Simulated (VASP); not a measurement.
# GaN (Fm-3m) in VASP: settings compared, part 2 of 2

VASP 6.6.1.

### Step 3. G0W0 quasiparticle levels, r2SCAN

Contents of POSCAR:

```
GaN
1.0
    0.0000000000      2.1085152350      2.1085152350
    2.1085152350      0.0000000000      2.1085152350
    2.1085152350      2.1085152350      0.0000000000
Ga N
1 1
Direct
    0.0000000000      0.0000000000      0.0000000000
    0.5000000000      0.5000000000      0.5000000000
```

Contents of INCAR.step1:

```
PREC = Accurate ; ENCUT = 500
EDIFF = 1E-8 ; ISMEAR = 0
SIGMA = 0.01 ; LREAL = F
LASPH = T ; NELM = 100
ALGO = Normal ; LWAVE = T
LCHARG = F ; METAGGA = R2SCAN
LMIXTAU = T
```

Contents of INCAR.step2:

```
PREC = Accurate ; ENCUT = 500
EDIFF = 1E-8 ; ISMEAR = 0
SIGMA = 0.01 ; LREAL = F
LASPH = T ; NELM = 1
ALGO = Exact ; LWAVE = T
LCHARG = F ; METAGGA = R2SCAN
LMIXTAU = T ; NBANDS = 58
LOPTICS = T ; ISTART = 1
```

Contents of INCAR.step3:

```
PREC = Accurate ; ENCUT = 500
EDIFF = 1E-8 ; ISMEAR = 0
SIGMA = 0.01 ; LREAL = F
LASPH = T ; ALGO = EVGW0
LWAVE = F ; LCHARG = F
METAGGA = R2SCAN ; LMIXTAU = T
NELMGW = 1 ; NBANDS = 58
ENCUTGW = 60 ; NOMEGA = 48
PRECFOCK = Fast ; ISTART = 1
NBANDSGW = 17
```

Contents of KPOINTS:

```
Automatic mesh
0
Gamma
  4 4 4
```

Potentials or basis: VASP PAW PBE potentials, release 64 (Ga_d_GW, N_GW).

Launch:

```sh
$ cat potpaw_PBE.64/Ga_d_GW/POTCAR potpaw_PBE.64/N_GW/POTCAR > POTCAR
$ cp INCAR.step1 INCAR
$ mpirun -np 1 vasp_std > vasp.out
$ cp INCAR.step2 INCAR
$ mpirun -np 1 vasp_std > vasp.out
$ cp INCAR.step3 INCAR
$ mpirun -np 1 vasp_std > vasp.out
```

OUTCAR:

```text
PREC = Accurate
   ENCUT = 500
   EDIFF = 1E-8
   ISMEAR = 0
   LREAL = F
   LASPH = T
   METAGGA = R2SCAN
   NELMGW = 1
   ENCUTGW = 60
   PRECFOCK = Fast
   ISTART = 1

 ion  position               nearest neighbor table
   1  0.000  0.000  0.000-   2 2.11   2 2.11   2 2.11   2 2.11   2 2.11   2 2.11
   2  0.500  0.500  0.500-   1 2.11   1 2.11   1 2.11   1 2.11   1 2.11   1 2.11

  LATTYP: Found a face centered cubic cell.
 ALAT       =     4.2170304700

  Lattice vectors:

 A1 = (   0.0000000000,   2.1085152350,   2.1085152350)
 A2 = (   2.1085152350,   0.0000000000,   2.1085152350)
 A3 = (   2.1085152350,   2.1085152350,   0.0000000000)

Analysis of symmetry for initial positions (statically):
=====================================================================
 Subroutine PRICEL returns:
 Original cell was already a primitive cell.

 Routine SETGRP: Setting up the symmetry group for a
 face centered cubic supercell.

 Subroutine GETGRP returns: Found 48 space group operations
 (whereof 48 operations were pure point group operations)
 out of a pool of 48 trial point group operations.

The static configuration has the point symmetry O_h .

Analysis of symmetry for dynamics (positions and initial velocities):
=====================================================================
 Subroutine PRICEL returns:
 Original cell was already a primitive cell.

 Routine SETGRP: Setting up the symmetry group for a
 face centered cubic supercell.

 Subroutine GETGRP returns: Found 48 space group operations
 (whereof 48 operations were pure point group operations)
 out of a pool of 48 trial point group operations.

The dynamic configuration has the point symmetry O_h .

 Subroutine INISYM returns: Found 48 space group operations
 (whereof 48 operations are pure point group operations),
 and found     1 'primitive' translations

----------------------------------------------------------------------------------------

                                     Primitive cell

  volume of cell :      18.7482

  direct lattice vectors                    reciprocal lattice vectors
     0.000000000  2.108515235  2.108515235    -0.237133691  0.237133691  0.237133691
     2.108515235  0.000000000  2.108515235     0.237133691 -0.237133691  0.237133691
     2.108515235  2.108515235  0.000000000     0.237133691  0.237133691 -0.237133691

  length of vectors
     2.981890842  2.981890842  2.981890842     0.410727601  0.410727601  0.410727601

  position of ions in fractional coordinates (direct lattice)
     0.000000000  0.000000000  0.000000000
     0.500000000  0.500000000  0.500000000

  ion indices of the primitive-cell ions
   primitive index   ion index
                 1           1
                 2           2

----------------------------------------------------------------------------------------

 KPOINTS: Automatic mesh

Automatic generation of k-mesh.
 Grid dimensions read from file:
 generate k-points for:    4    4    4

 Generating k-lattice:

  Cartesian coordinates                     Fractional coordinates (reciprocal lattice)
    -0.059283423  0.059283423  0.059283423     0.250000000  0.000000000  0.000000000
     0.059283423 -0.059283423  0.059283423     0.000000000  0.250000000  0.000000000
     0.059283423  0.059283423 -0.059283423     0.000000000  0.000000000  0.250000000

  Length of vectors
     0.102681900  0.102681900  0.102681900

  Shift w.r.t. Gamma in fractional coordinates (k-lattice)
     0.000000000  0.000000000  0.000000000

 Subroutine IBZKPT returns following result:
 ===========================================

 Found      8 irreducible k-points:

 Following reciprocal coordinates:
            Coordinates               Weight
  0.000000  0.000000  0.000000      1.000000
  0.250000  0.000000  0.000000      8.000000
  0.500000  0.000000  0.000000      4.000000
  0.250000  0.250000  0.000000      6.000000
  0.500000  0.250000  0.000000     24.000000
 -0.250000  0.250000  0.000000     12.000000
  0.500000  0.500000  0.000000      3.000000
 -0.250000  0.500000  0.250000      6.000000
   k-points           NKPTS =      8   k-points in BZ     NKDIM =     64   number of bands    NBANDS=     58
   number of dos      NEDOS =    301   number of ions     NIONS =      2
   total plane-waves  NPLWV =  13824
   dimension x,y,z NGX =    24 NGY =   24 NGZ =   24
   dimension x,y,z NGXF=    48 NGYF=   48 NGZF=   48
   ions per type =               1   1
   NGX,Y,Z   is equivalent  to a cutoff of  13.38, 13.38, 13.38 a.u.
   NGXF,Y,Z  is equivalent  to a cutoff of  26.76, 26.76, 26.76 a.u.
 SYSTEM =  unknown system
   PREC   = accura    normal or accurate (medium, high low for compatibility)
   ISTART =      1    job   : 0-new  1-cont  2-samecut
   ICHARG =      0    charge: 1-file 2-atom 10-const
   ISPIN  =      1    spin polarized calculation?
   LNONCOLLINEAR =      F non collinear calculations
   LSORBIT =      F    spin-orbit coupling
   LASPH  =      T    aspherical Exc in radial PAW
   ENCUT  =  500.0 eV  36.75 Ry    6.06 a.u.   5.44  5.44  5.44*2*pi/ulx,y,z
   NELM   =     60;   NELMIN=  2; NELMDL=  0     # of ELM steps
   EDIFF  = 0.1E-07   stopping-criterion for ELM
   LREAL  =      F    real-space projection
   EDIFFG = 0.1E-06   stopping-criterion for IOM
   NSW    =      0    number of steps for IOM
   IBRION =     -1    ionic relax: 0-MD 1-quasi-New 2-CG
   NFREE  =      0    steps in history (QN), initial steepest desc. (CG)
   ISIF   =      0    stress and relaxation
   ISYM   =      3    0-nonsym 1-usesym 2-fastsym
   POTIM  = 0.5000    time-step for ionic-motion
   TEBEG  =    0.0;   TEEND  =   0.0 temperature during run
   PSTRESS=    0.0 pullay stress
   NELECT =      18.0000    total number of electrons
   NUPDOWN=      -1.0000    fix difference up-down
   EMIN   =  10.00;   EMAX   =-10.00  energy-range for DOS
   EFERMI =   0.00;   METHOD = LEGACY
   ISMEAR =     0;   SIGMA  =   0.01  broadening in eV -4-tet -1-fermi 0-gaus
   EFERMI_NEDOS =   21; number of points for ismear=-14 and -15
   IALGO  =     38    algorithm
   IMIX   =      4    mixing-type and parameters
     AMIX     =   0.40;   BMIX     =  1.00
     AMIX_MAG =   1.60;   BMIX_MAG =  1.00
  volume/ion in A,a.u.               =       9.37        63.26
  Fermi-wavevector in a.u.,A,eV,Ry     =   1.615024  3.051952 35.488101  2.608302
  Thomas-Fermi vector in A             =   2.709838
   LORBIT       =      0    0 simple, 1 ext, 2 COOP (PROOUT), +10 PAW based schemes
   METAGGA = R2SCAN    functional components
   LHFCALC =     T    Hartree Fock is set to
   PRECFOCK=fast      Normal, Fast or Accurate (Low or Medium for compatibility)
   ENCUT4O =  -1.0   cutoff for four orbital integrals eV
   NKREDX  =     1    reduce k-point grid by
   NKREDY  =     1    reduce k-point grid by
   NKREDZ  =     1    reduce k-point grid by
   AEXX    =    1.0000 exact exchange contribution
   HFSCREEN=    0.0000 screening length (either q_TF or 0.3 A-1)
   HFSCREENC=   0.0000 screening length for correlation (either q_TF or 0.3 A-1)
   ENCUTFOCK=  -1.0 apply spherical cutoff to Coloumb kernel
   IVDW    =     0    specifies the selected vdW correction
   LEPSILON=     F    determine dielectric tensor
   LRPA    =     F    only Hartree local field effects (RPA)
   LRPAFORCE           =     F    calculate RPA forces
   ENCUTGW             =  60.0    cutoff for response function in eV
   ENCUTGWSOFT         =  48.0    soft cutoff for Coulomb kernel in GW response function in eV
   ENCUTLF             =  -1.0    cutoff for local field effects
   NELMGW              =     1    number of iterations in solving QP/BSE equation
   NELMHF              =     1    number of iterations in the inner HF iteration
   NKREDLFX            =     1    NKREDLFY  =   1   NKREDLFZ  =   1
 non-spin polarized calculation
 Gauss-broadening in eV      SIGMA  =   0.01
  energy-cutoff  :      500.00
  volume of cell :       18.75
 maximum number of plane-waves:       531
 NGX is ok and might be reduce to    24
  NGX = 12; NGY = 12; NGZ = 12
   NGX = 11   NGY = 11   NGZ = 11
 maximum number of plane-waves:        22
 NGX is ok and might be reduce to    10

 QP shifts <psi_nk| G(iteration)W_0 |psi_nk>: iteration 1
 for sc-GW calculations column KS-energies equals QP-energies in previous step
 and V_xc(KS)=  KS-energies - (<T + V_ion + V_H > + <T+V_H+V_ion>^1  + <V_x>^1)

 k-point   1 :       0.0000    0.0000    0.0000
  band No.  KS-energies  QP-energies   sigma(KS)   V_xc(KS)     V^pw_x(r,r')   Z            occupation Imag(sigma)

      1     -10.5471     -10.7167     -16.0049     -15.7713     -24.6186       0.7259       2.0000       1.3617
      2      -6.9627     -10.3872     -27.2199     -22.6557     -35.0985       0.7503       2.0000       0.2254
      3      -6.9627     -10.3872     -27.2199     -22.6557     -35.0985       0.7503       2.0000       0.2254
      4      -6.9627     -10.3872     -27.2199     -22.6557     -35.0985       0.7503       2.0000       0.2254
      5      -6.8910     -10.4163     -27.5777     -22.8863     -35.5723       0.7515       2.0000       0.2791
      6      -6.8910     -10.4163     -27.5777     -22.8863     -35.5723       0.7515       2.0000       0.2791
[... 9 lines left out ...]
     16      24.5312      25.0108     -11.2266     -11.8415      -4.3826       0.7800       0.0000      -0.5593
     17      24.7657      24.3085      -8.8841      -8.3081      -2.4719       0.7937       0.0000      -0.3463
[... 130 lines left out ...]
      1      -8.6088     -10.3308     -22.5508     -20.1716     -31.0665       0.7238       2.0000       0.6504
      2      -6.9754     -10.3969     -27.3047     -22.7351     -35.3463       0.7488       2.0000       0.2994
      3      -6.9534     -10.3447     -27.0829     -22.5624     -34.9544       0.7502       2.0000       0.2352
      4      -6.9534     -10.3447     -27.0829     -22.5624     -34.9544       0.7502       2.0000       0.2352
      5      -6.6846     -10.1651     -27.6128     -22.9914     -35.5043       0.7531       2.0000       0.2217
      6      -4.2980      -5.9188     -23.3826     -21.2387     -31.0201       0.7560       2.0000       0.5099
[... 9 lines left out ...]
     16      35.9653      36.6535     -12.8087     -13.6293      -5.9269       0.8386       0.0000      -1.4009
     17      38.8095      39.4340     -12.3968     -13.1442      -4.6485       0.8356       0.0000      -1.8068
```

Wall time 83 s (1 thread of Intel Xeon 8259CL, shared host); peak memory 0.18 GiB.

What came out:

| Property | Result |
| --- | --- |
| Band gap on the k mesh, mean-field level | 1.26 eV, indirect (least direct gap 3.36 eV) |
| Quasiparticle gap | 1.82 eV |
| Least direct quasiparticle gap | 3.81 eV |

Mean-field levels at points of the mesh, in eV from the valence-band top:
| k point | band 5 | band 6 | band 7 | band 8 | band 9 | band 10 | band 11 | band 12 | band 13 |
| --- | --- | --- | --- | --- | --- | --- | --- | --- | --- |
| (0.00, 0.00, 0.00) | -14.31 | -14.31 | -0.34 | -0.34 | -0.34 | 3.02 | 15.54 | 15.54 | 15.54 |
| (0.50, 0.00, 0.00) | -14.16 | -14.16 | -8.26 | 0.00 | 0.00 | 5.52 | 9.96 | 9.96 | 10.56 |
| (0.50, 0.50, 0.00) | -14.10 | -11.45 | -7.14 | -2.98 | -2.98 | 1.26 | 8.61 | 13.30 | 15.89 |

Caveat: the k points lie up to 0.65 Å⁻¹ apart; screening cutoff and mesh are small and nothing is extrapolated, so the quasiparticle values aren't converged.
